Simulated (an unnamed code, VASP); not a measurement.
**Cross-check of GeS2 between VASP and the unnamed code**

Aim: how closely do two programs agree when they are given the same cell, functional and k mesh? The cell is taken from a series of runs on this material, whose earlier steps may have relaxed, scaled, displaced or heated it; both programs get it as it stands.

Main program and level: unnamed code; plane waves, with VASP 6.6.1 beside it; PBE.

### 1. The starting structure

The cell holds 3 atoms: 1 Ge and 2 S. Its edges and angles: a = 3.486 Å, b = 3.486 Å, c = 30.000 Å, α = 90.0°, β = 90.0°, γ = 120.0°. Vacuum lies along c.

As a file:

```cif
data_structure
_symmetry_space_group_name_H-M 'P 1'
_symmetry_Int_Tables_number 1
_cell_length_a 3.4856
_cell_length_b 3.4856
_cell_length_c 30.0000
_cell_angle_alpha 90.000
_cell_angle_beta 90.000
_cell_angle_gamma 120.000
_cell_volume 315.65
loop_
_atom_site_label
_atom_site_type_symbol
_atom_site_fract_x
_atom_site_fract_y
_atom_site_fract_z
_atom_site_occupancy
Ge1 Ge 0.33333 0.66667 0.33333 1
S2 S 0.66667 0.33333 0.38444 1
S3 S 0.66667 0.33333 0.28223 1
```

### 2. VASP: zone-centre phonons, PBE, pair 1

Second derivatives magnify differences that forces hide, and they need a tight electronic threshold.

Lines of VASP's logs that name or quote its potential files are left out.

File INCAR:

```
SYSTEM = GeS2
PREC = Accurate
ENCUT = 500
EDIFF = 1E-08
NELM = 120
ISMEAR = 1
SIGMA = 0.2
LREAL = .FALSE.
ALGO = Normal
GGA = PE
NBANDS = 19
LORBIT = 11
LWAVE = .FALSE.
LCHARG = .FALSE.
ISIF = 2
LDIPOL = .TRUE.
IDIPOL = 3
DIPOL = 0.5 0.5 0.333
LVHAR = .TRUE.
IBRION = 8
LASPH = .TRUE.
GGA_COMPAT = .FALSE.
NELMDL = -8
KPAR = 2
```

File POSCAR:

```
GeS2
1.0
    3.4855835378      0.0000000000      0.0000000000
   -1.7427917689      3.0186038907      0.0000000000
    0.0000000000      0.0000000000     30.0000000000
Ge S
1 2
Direct
    0.3333333333      0.6666666667      0.3333333333
    0.6666666667      0.3333333333      0.3844403929
    0.6666666667      0.3333333333      0.2822262737
```

File KPOINTS:

```
Automatic mesh
0
Gamma
15 15 1
0 0 0
```

Potentials, in the order of the species: Ge_d and S (PBE family, release 64).

Command:

```console
> mpirun -np 2 vasp_std
```

Numbers of over 12 decimals in the logs are rounded to 6 here.

Log:

```text
[banner, memory and clock lines left out]
running    2 mpi-ranks, on    1 nodes
 distrk:  each k-point on    1 cores,    2 groups
 distr:  one band on    1 cores,    1 groups

 POSCAR found type information on POSCAR GeS
 POSCAR found :  2 types and       3 ions
 LDA part: xc-table for (Slater+PW92), standard interpolation
 POSCAR, INCAR and KPOINTS ok, starting setup
 FFT: planning ... GRIDC
 FFT: planning ... GRID_SOFT
 FFT: planning ... GRID
 WAVECAR not read
 entering main loop
       N       E                     dE             d eps       ncg     rms          rms(c)
DAV:   1     0.191143567469E+03    0.19114E+03   -0.10847E+04  1114   0.121E+03
DAV:   2     0.150609250139E+02   -0.17608E+03   -0.17124E+03  1410   0.241E+02
DAV:   3    -0.116343879818E+02   -0.26695E+02   -0.26307E+02  1386   0.111E+02
DAV:   4    -0.125943261564E+02   -0.95994E+00   -0.95803E+00  1479   0.265E+01
DAV:   5    -0.126325795693E+02   -0.38253E-01   -0.38250E-01  1554   0.492E+00
DAV:   6    -0.126331267936E+02   -0.54722E-03   -0.54722E-03  1597   0.518E-01
DAV:   7    -0.126331482946E+02   -0.21501E-04   -0.21501E-04  1650   0.855E-02
DAV:   8    -0.126331495528E+02   -0.12582E-05   -0.12584E-05  1600   0.189E-02    0.792E+00
DAV:   9    -0.122076568274E+02    0.42549E+00   -0.11250E+00  1560   0.109E+01    0.573E+00
DAV:  10    -0.121913993169E+02    0.16258E-01   -0.30392E-01  1143   0.290E+00    0.636E-01
DAV:  11    -0.121870070437E+02    0.43923E-02   -0.33545E-02  1264   0.140E+00    0.514E-01
DAV:  12    -0.121871253671E+02   -0.11832E-03   -0.27827E-03  1240   0.332E-01    0.159E-01
DAV:  13    -0.121871983842E+02   -0.73017E-04   -0.55017E-04  1552   0.203E-01    0.872E-02
DAV:  14    -0.121872616048E+02   -0.63221E-04   -0.12362E-04  1225   0.814E-02    0.193E-02
[...]
DAV:  20    -0.121872981239E+02   -0.51471E-05   -0.17628E-07  1005   0.118E-03    0.108E-03
DAV:  21    -0.121873006191E+02   -0.24952E-05   -0.63218E-08  1094   0.881E-04    0.107E-04
DAV:  22    -0.121873016339E+02   -0.10148E-05   -0.18893E-08  1140   0.496E-04    0.464E-04
DAV:  23    -0.121873020686E+02   -0.43466E-06   -0.93881E-09  1093   0.363E-04    0.133E-04
DAV:  24    -0.121873021916E+02   -0.12305E-06   -0.85649E-10  1115   0.195E-04    0.854E-05
DAV:  25    -0.121873022831E+02   -0.91415E-07   -0.12062E-09  1079   0.168E-04    0.289E-05
DAV:  26    -0.121873022984E+02   -0.15388E-07    0.17433E-10   943   0.976E-05    0.113E-05
DAV:  27    -0.121873023007E+02   -0.22974E-08    0.31461E-10   711   0.488E-05
   1 F= -.12187302E+02 E0= -.12189475E+02  d E =0.651907E-02
 Linear response reoptimize wavefunctions to high precision
DAV:   1    -0.121873023040E+02   -0.32132E-08    0.30599E-10   997   0.396E-05
DAV:   2    -0.121873023040E+02   -0.20009E-10    0.33532E-10   708   0.226E-05
 Linear response DOF=           4
 Linear response progress:
  Degree of freedom:   1/  4
       N       E                     dE             d eps       ncg     rms          rms(c)
RMM:   1    -0.182553800114E+00   -0.18255E+00    0.67664E+00  4863   0.556E+01
RMM:   2    -0.188336039276E+00   -0.57822E-02   -0.10291E-02  7947   0.762E-01    0.811E-02
RMM:   3    -0.188230454313E+00    0.10558E-03   -0.62882E-04  8414   0.229E-01    0.510E-02
RMM:   4    -0.187846223440E+00    0.38423E-03   -0.88787E-05  8755   0.971E-02    0.419E-03
RMM:   5    -0.187859523753E+00   -0.13300E-04   -0.68658E-06  9266   0.341E-02    0.227E-03
RMM:   6    -0.187861122594E+00   -0.15988E-05    0.15824E-07  9528   0.140E-02    0.794E-04
RMM:   7    -0.187864932152E+00   -0.38096E-05   -0.50035E-07  9651   0.479E-03    0.264E-04
RMM:   8    -0.187865893211E+00   -0.96106E-06   -0.17110E-08  9920   0.183E-03    0.783E-05
RMM:   9    -0.187865742905E+00    0.15031E-06    0.52630E-08  9573   0.794E-04    0.269E-05
RMM:  10    -0.187865936285E+00   -0.19338E-06   -0.12318E-07 10267   0.351E-04    0.185E-05
RMM:  11    -0.187866122680E+00   -0.18639E-06   -0.35455E-08  9970   0.167E-04    0.729E-06
RMM:  12    -0.187866155791E+00   -0.33111E-07   -0.13537E-08  9901   0.858E-05    0.279E-06
RMM:  13    -0.187866176845E+00   -0.21054E-07   -0.13167E-08 10053   0.459E-05    0.167E-06
RMM:  14    -0.187866185235E+00   -0.83903E-08   -0.54016E-09  9214   0.260E-05    0.104E-06
 first order change of Fermi-energy  -0.25131E-04
 force on displaced ion       1 direction 1 :  -2.846  -0.000   0.000
 Linear response progress:
  Degree of freedom:   2/  4
       N       E                     dE             d eps       ncg     rms          rms(c)
RMM:   1    -0.219698825823E+00   -0.21970E+00    0.77451E+00  1190   0.593E+01
RMM:   2    -0.245811037305E+00   -0.26112E-01   -0.46182E-02  2123   0.129E+00    0.650E-01
RMM:   3    -0.226137097240E+00    0.19674E-01   -0.72662E-02  2237   0.928E-01    0.674E-01
RMM:   4    -0.204595784552E+00    0.21541E-01   -0.91584E-03  2123   0.445E-01    0.161E-01
RMM:   5    -0.203184426938E+00    0.14114E-02   -0.36891E-03  2183   0.261E-01    0.102E-01
RMM:   6    -0.203229997395E+00   -0.45570E-04   -0.58129E-04  2314   0.840E-02    0.948E-02
RMM:   7    -0.203150733745E+00    0.79264E-04   -0.28702E-04  2132   0.546E-02    0.469E-02
RMM:   8    -0.203057960025E+00    0.92774E-04   -0.15015E-04  2039   0.496E-02    0.160E-02
RMM:   9    -0.203066639590E+00   -0.86796E-05   -0.16045E-05  2328   0.149E-02    0.750E-03
RMM:  10    -0.203111365115E+00   -0.44726E-04   -0.21354E-05  2157   0.136E-02    0.339E-03
RMM:  11    -0.203122367939E+00   -0.11003E-04   -0.10714E-06  2239   0.608E-03    0.391E-03
RMM:  12    -0.203143415337E+00   -0.21047E-04   -0.40090E-06  2154   0.491E-03    0.490E-03
RMM:  13    -0.203146886905E+00   -0.34716E-05   -0.93891E-07  2192   0.254E-03    0.467E-03
RMM:  14    -0.203149698919E+00   -0.28120E-05   -0.74923E-08  2186   0.188E-03    0.616E-04
RMM:  15    -0.203148793422E+00    0.90550E-06    0.85096E-08  2343   0.108E-03    0.167E-03
RMM:  16    -0.203146934215E+00    0.18592E-05    0.23608E-08  2271   0.628E-04    0.129E-03
RMM:  17    -0.203145746212E+00    0.11880E-05   -0.59585E-09  2288   0.266E-04    0.733E-04
RMM:  18    -0.203144231422E+00    0.15148E-05   -0.92638E-08  2173   0.293E-04    0.296E-04
RMM:  19    -0.203143992299E+00    0.23912E-06   -0.79617E-08  2401   0.104E-04    0.386E-04
RMM:  20    -0.203143771950E+00    0.22035E-06    0.54170E-08  2193   0.831E-05    0.151E-04
RMM:  21    -0.203143717120E+00    0.54830E-07    0.48893E-08  2243   0.445E-05    0.605E-05
RMM:  22    -0.203143683319E+00    0.33801E-07    0.32806E-08  2185   0.328E-05    0.243E-05
RMM:  23    -0.203143672123E+00    0.11197E-07    0.40186E-08  2314   0.166E-05    0.287E-05
RMM:  24    -0.203143673022E+00   -0.89954E-09    0.13327E-08  2213   0.104E-05    0.801E-06
 first order change of Fermi-energy   0.14656E+00
 force on displaced ion       1 direction 3 :  -0.000  -0.000  -1.153
 Linear response progress:
  Degree of freedom:   3/  4
       N       E                     dE             d eps       ncg     rms          rms(c)
RMM:   1    -0.100629124814E+00   -0.10063E+00   -0.24579E-02  9792   0.169E+00
RMM:   2    -0.979282249562E-01    0.27009E-02   -0.83252E-03  7692   0.512E-01    0.147E-01
RMM:   3    -0.984374513614E-01   -0.50923E-03   -0.49032E-04  8400   0.137E-01    0.671E-02
RMM:   4    -0.989169251112E-01   -0.47947E-03   -0.86332E-05  8894   0.535E-02    0.142E-02
RMM:   5    -0.989938974490E-01   -0.76972E-04   -0.31382E-06  9345   0.128E-02    0.583E-03
RMM:   6    -0.989941249652E-01   -0.22752E-06   -0.63753E-07  8867   0.449E-03    0.188E-03
RMM:   7    -0.990092551896E-01   -0.15130E-04    0.13152E-08  9185   0.161E-03    0.375E-04
RMM:   8    -0.990095878280E-01   -0.33264E-06    0.24407E-07  9186   0.385E-04    0.162E-04
RMM:   9    -0.990092508610E-01    0.33697E-06    0.21734E-07  9354   0.124E-04    0.101E-04
RMM:  10    -0.990089128540E-01    0.33801E-06   -0.25600E-09  8434   0.143E-04    0.311E-05
RMM:  11    -0.990091032352E-01   -0.19038E-06   -0.36027E-08  9428   0.388E-05    0.153E-05
RMM:  12    -0.990092559193E-01   -0.15268E-06    0.37839E-08  8779   0.202E-05    0.513E-06
RMM:  13    -0.990092519277E-01    0.39916E-08    0.37254E-08  9188   0.693E-06    0.889E-07
 first order change of Fermi-energy  -0.21171E-04
 force on displaced ion       2 direction 1 :   2.054   0.000  -0.000
 Linear response progress:
  Degree of freedom:   4/  4
       N       E                     dE             d eps       ncg     rms          rms(c)
RMM:   1    -0.170734728890E+00   -0.17073E+00   -0.12134E-01  2337   0.211E+00
RMM:   2    -0.139722743100E+00    0.31012E-01   -0.17795E-02  2100   0.697E-01    0.303E-01
RMM:   3    -0.138475514608E+00    0.12472E-02   -0.10714E-02  2067   0.345E-01    0.243E-01
RMM:   4    -0.136040649945E+00    0.24349E-02   -0.14469E-03  1986   0.167E-01    0.672E-02
RMM:   5    -0.136147784421E+00   -0.10713E-03   -0.12232E-04  2127   0.504E-02    0.304E-02
RMM:   6    -0.136317125191E+00   -0.16934E-03   -0.15658E-05  2109   0.182E-02    0.126E-02
RMM:   7    -0.136435128866E+00   -0.11800E-03   -0.53592E-06  2149   0.956E-03    0.380E-03
RMM:   8    -0.136504850757E+00   -0.69722E-04   -0.16835E-06  2128   0.421E-03    0.152E-03
RMM:   9    -0.136549506049E+00   -0.44655E-04   -0.11736E-06  2073   0.274E-03    0.954E-04
RMM:  10    -0.136588611786E+00   -0.39106E-04   -0.19160E-06  2126   0.278E-03    0.587E-04
RMM:  11    -0.136593723929E+00   -0.51121E-05   -0.71057E-07  2073   0.845E-04    0.284E-04
RMM:  12    -0.136598567811E+00   -0.48439E-05   -0.15450E-06  2257   0.101E-03    0.187E-04
RMM:  13    -0.136598640125E+00   -0.72314E-07   -0.11283E-06  2229   0.480E-04    0.866E-05
RMM:  14    -0.136597660987E+00    0.97914E-06   -0.92911E-07  2224   0.453E-04    0.465E-05
[...]
RMM:  18    -0.136594399872E+00    0.26991E-06   -0.10970E-07  2155   0.562E-05    0.525E-06
RMM:  19    -0.136594380967E+00    0.18905E-07   -0.43324E-08  2108   0.233E-05    0.190E-06
RMM:  20    -0.136594391150E+00   -0.10184E-07   -0.38681E-08  2200   0.146E-05    0.110E-06
RMM:  21    -0.136594448674E+00   -0.57524E-07   -0.28990E-08  2114   0.960E-06    0.753E-07
RMM:  22    -0.136594502888E+00   -0.54214E-07   -0.17387E-08  2057   0.623E-06    0.743E-07
RMM:  23    -0.136594570628E+00   -0.67740E-07   -0.10530E-08  2067   0.650E-06    0.365E-07
RMM:  24    -0.136594584008E+00   -0.13380E-07   -0.12073E-08  1844   0.427E-06    0.174E-07
RMM:  25    -0.136594591618E+00   -0.76098E-08   -0.51904E-09  1883   0.394E-06    0.864E-08
 first order change of Fermi-energy   0.23809E+00
 force on displaced ion       2 direction 3 :   0.000   0.000 -13.179
 Linear response finished
```

Hardware: 2 MPI ranks of Intel Xeon Platinum 8488C (Sapphire Rapids), shared host.

Parts of OUTCAR (step 2):

```text
ion  position               nearest neighbor table
   1  0.333  0.667  0.333-   2 2.53   3 2.53   2 2.53   3 2.53   2 2.53   3 2.53
   2  0.667  0.333  0.384-   1 2.53   1 2.53   1 2.53
   3  0.667  0.333  0.282-   1 2.53   1 2.53   1 2.53

  LATTYP: Found a hexagonal cell.
 ALAT       =     3.4855835378
 C/A-ratio  =     8.6068802181

 Subroutine GETGRP returns: Found 12 space group operations
 (whereof  6 operations were pure point group operations)

The static configuration has the point symmetry C_3v.
 The point group associated with its full space group is D_3h.

 Found     27 irreducible k-points:

   k-points           NKPTS =     27   k-points in BZ     NKDIM =     27   number of bands    NBANDS=     19

   dimension x,y,z NGX =    28 NGY =   28 NGZ =  224
   dimension x,y,z NGXF=    56 NGYF=   56 NGZF=  448

   ENCUT  =  500.0 eV  36.75 Ry    6.06 a.u.   6.36  6.36 54.70*2*pi/ulx,y,z

   NELECT =      26.0000    total number of electrons

 k-points in reciprocal lattice and weights: Automatic mesh
   0.00000000  0.00000000  0.00000000       0.004
   0.06666667  0.00000000  0.00000000       0.027
   0.13333333  0.00000000  0.00000000       0.027
   0.20000000 -0.00000000  0.00000000       0.027
   0.26666667  0.00000000  0.00000000       0.027
   0.33333333  0.00000000  0.00000000       0.027
   0.40000000  0.00000000  0.00000000       0.027
   0.46666667  0.00000000  0.00000000       0.027
   0.06666667  0.06666667  0.00000000       0.027
[...]
0.33333333  0.26666667  0.00000000       0.053
   0.33333333  0.33333333  0.00000000       0.009

 dipolmoment           0.000000      0.000000      0.000001 electrons x Angstroem

 average (electrostatic) potential at core
       1 -83.9070       2 -95.2622       3 -95.2622

  Total       -2.2290835     -2.2290835     -0.0681009      0.0000000      0.0000000     -0.0000000
  in kB      -11.3144656    -11.3144656     -0.3456692      0.0000000      0.0000000     -0.0000000
  external PRESSURE =      -7.6582001 kB  Pullay stress =       0.0000000 kB

  energy-cutoff  :      500.00
  volume of cell :      315.65
      direct lattice vectors                 reciprocal lattice vectors
     3.485583538  0.000000000  0.000000000     0.286896007  0.165639487  0.000000000
    -1.742791769  3.018603891  0.000000000     0.000000000  0.331278974  0.000000000
     0.000000000  0.000000000 30.000000000     0.000000000  0.000000000  0.033333333

 POSITION                                       TOTAL-FORCE (eV/Angst)
 -----------------------------------------------------------------------------------
     -0.00000      2.01240     10.00000         0.000000      0.000000     -0.000000
      1.74279      1.00620     11.53321        -0.000000     -0.000000     -0.011648
      1.74279      1.00620      8.46679        -0.000000     -0.000000      0.011648
 -----------------------------------------------------------------------------------
    total drift:                               -0.000000      0.000001      0.000139

 Eigenvectors and eigenvalues of the dynamical matrix
 ----------------------------------------------------

   1 f  =   10.724375 THz    67.383238 2PiTHz  357.726655 cm-1    44.352433 meV
             X         Y         Z           dx          dy          dz
     -0.000000  2.012403 10.000000     0.000000   -0.000000   -0.000000
      1.742792  1.006201 11.533212    -0.000000    0.000000   -0.707107
      1.742792  1.006201  8.466788    -0.000000    0.000000    0.707107

   2 f  =   10.192426 THz    64.040903 2PiTHz  339.982743 cm-1    42.152469 meV
             X         Y         Z           dx          dy          dz
     -0.000000  2.012403 10.000000     0.000000   -0.000000    0.390539
      1.742792  1.006201 11.533212    -0.000000    0.000000   -0.650953
      1.742792  1.006201  8.466788    -0.000000    0.000000   -0.650953

   3 f  =    4.550511 THz    28.591705 2PiTHz  151.788712 cm-1    18.819393 meV
             X         Y         Z           dx          dy          dz
     -0.000000  2.012403 10.000000    -0.680205    0.000005    0.000000
      1.742792  1.006201 11.533212     0.518325   -0.000004   -0.000000
      1.742792  1.006201  8.466788     0.518325   -0.000004   -0.000000

   4 f  =    4.550511 THz    28.591705 2PiTHz  151.788712 cm-1    18.819393 meV
             X         Y         Z           dx          dy          dz
     -0.000000  2.012403 10.000000    -0.000005   -0.680205    0.000000
      1.742792  1.006201 11.533212     0.000004    0.518325   -0.000000
      1.742792  1.006201  8.466788     0.000004    0.518325    0.000000

   5 f/i=    0.028835 THz     0.181176 2PiTHz    0.961835 cm-1     0.119252 meV
             X         Y         Z           dx          dy          dz
     -0.000000  2.012403 10.000000    -0.026045   -0.732559   -0.000000
      1.742792  1.006201 11.533212    -0.017090   -0.480674    0.000000
      1.742792  1.006201  8.466788    -0.017090   -0.480674   -0.000000

   6 f/i=    0.028835 THz     0.181176 2PiTHz    0.961835 cm-1     0.119252 meV
             X         Y         Z           dx          dy          dz
     -0.000000  2.012403 10.000000     0.732559   -0.026045   -0.000000
      1.742792  1.006201 11.533212     0.480674   -0.017090   -0.000000
      1.742792  1.006201  8.466788     0.480674   -0.017090   -0.000000

   7 f/i=    3.757078 THz    23.606416 2PiTHz  125.322625 cm-1    15.538018 meV
             X         Y         Z           dx          dy          dz
     -0.000000  2.012403 10.000000     0.000000   -0.000000    0.920586
      1.742792  1.006201 11.533212     0.000000   -0.000000    0.276153
      1.742792  1.006201  8.466788     0.000000   -0.000000    0.276153

   8 f/i=    6.514738 THz    40.933306 2PiTHz  217.308267 cm-1    26.942779 meV
             X         Y         Z           dx          dy          dz
     -0.000000  2.012403 10.000000     0.000000    0.000000    0.000000
      1.742792  1.006201 11.533212     0.000016    0.707107    0.000000
      1.742792  1.006201  8.466788    -0.000016   -0.707107    0.000000

   9 f/i=    6.514738 THz    40.933306 2PiTHz  217.308267 cm-1    26.942779 meV
             X         Y         Z           dx          dy          dz
     -0.000000  2.012403 10.000000     0.000000   -0.000000    0.000000
      1.742792  1.006201 11.533212    -0.707107    0.000016   -0.000000
      1.742792  1.006201  8.466788     0.707107   -0.000016    0.000000

 ELASTIC MODULI CONTR FROM IONIC RELAXATION (kBar)
 Direction    XX          YY          ZZ          XY          YZ          ZX
 --------------------------------------------------------------------------------
 XX          -7.7873      2.1641    -34.1070      0.0000     -0.0000     -0.0000
 YY           2.1641     -7.7873    -34.1070     -0.0000      0.0000      0.0000
 ZZ         -34.1070    -34.1070   -413.7431      0.0000     -0.0000     -0.0000
 XY           0.0000     -0.0000      0.0000     -4.9757     -0.0000     -0.0000
 YZ          -0.0000      0.0000     -0.0000     -0.0000     -0.0000      0.0000
 ZX          -0.0000      0.0000     -0.0000     -0.0000     -0.0000      0.0000
 --------------------------------------------------------------------------------

 vacuum level on the upper side and lower side of the slab         2.073         2.073
```

Energies printed during the response cycles are not total energies of the cell.

### Rerun: the dipole correction in a response run

The input of VASP's phonon run in step 2 combines linear response (IBRION = 8) with the dipole correction (LDIPOL). VASP doesn't warn of that, but in this version the combination can spoil the modes that move atoms along the normal. The modes show it: a free slab can be moved in any direction at no cost, so three of them must be zero, yet only two lie within 10 cm⁻¹ of zero.

The rerun leaves the dipole correction out. Changes to INCAR:

```diff
-LDIPOL = .TRUE.
-IDIPOL = 3
-DIPOL = 0.5 0.5 0.333
-LVHAR = .TRUE.
-KPAR = 2
+KPAR = 8
```

KPAR shares the k points among the ranks. The runs of the test:

| run | LDIPOL |
| --- | --- |
| first run | on |
| rerun | off |
| finite displacements | on |

The modes in cm⁻¹, with imaginary ones negative and each column sorted, so that a row need not be the same vibration throughout:

| no. | first run | rerun | finite displacements |
| --- | --- | --- | --- |
| 1 | -217.3 | -217.3 | -217.4 |
| 2 | -217.3 | -217.3 | -217.4 |
| 3 | -125.3 | -1.0 | -0.4 |
| 4 | -1.0 | -1.0 | -0.4 |
| 5 | -1.0 | -0.2 | -0.1 |
| 6 | 151.8 | 151.8 | 152.3 |
| 7 | 151.8 | 151.8 | 152.3 |
| 8 | 340.0 | 317.4 | 317.9 |
| 9 | 357.7 | 357.6 | 357.5 |

Finite displacements (IBRION = 6) are an independent check, and do work with the dipole correction. Row by row, the rerun and that check differ by at most 0.6 cm⁻¹. The first run was on 2 MPI ranks of Intel Xeon Platinum 8488C (Sapphire Rapids), shared host. The new runs used another build of VASP 6.6.1, on 8 MPI ranks of AMD EPYC (Zen 3) in a virtual machine, shared host.

Row by row, the first run and the rerun differ most at no. 3 (-125.3 against -1.0 cm⁻¹) and no. 8 (340.0 against 317.4 cm⁻¹). These values supersede the first ones. Other numbers and conclusions above still rest on the first settings, and may be off too.

(Part 1 of 2 ends here.)

[Lines on the potential files, build, host, timing and source positions are cut from VASP's logs without a mark.]

[Logs are printed without paths, hosts, clocks, repeated set-up lines and the standing remarks that a program may print on its own settings, such as how far it seeks lower states.]

[Hosts, paths, dates, database ids (printed as entryN), source tags and the programs' standing remarks are cut or masked in the printed files.]

[VASP runs that did not converge can be left out without a line of their own.]
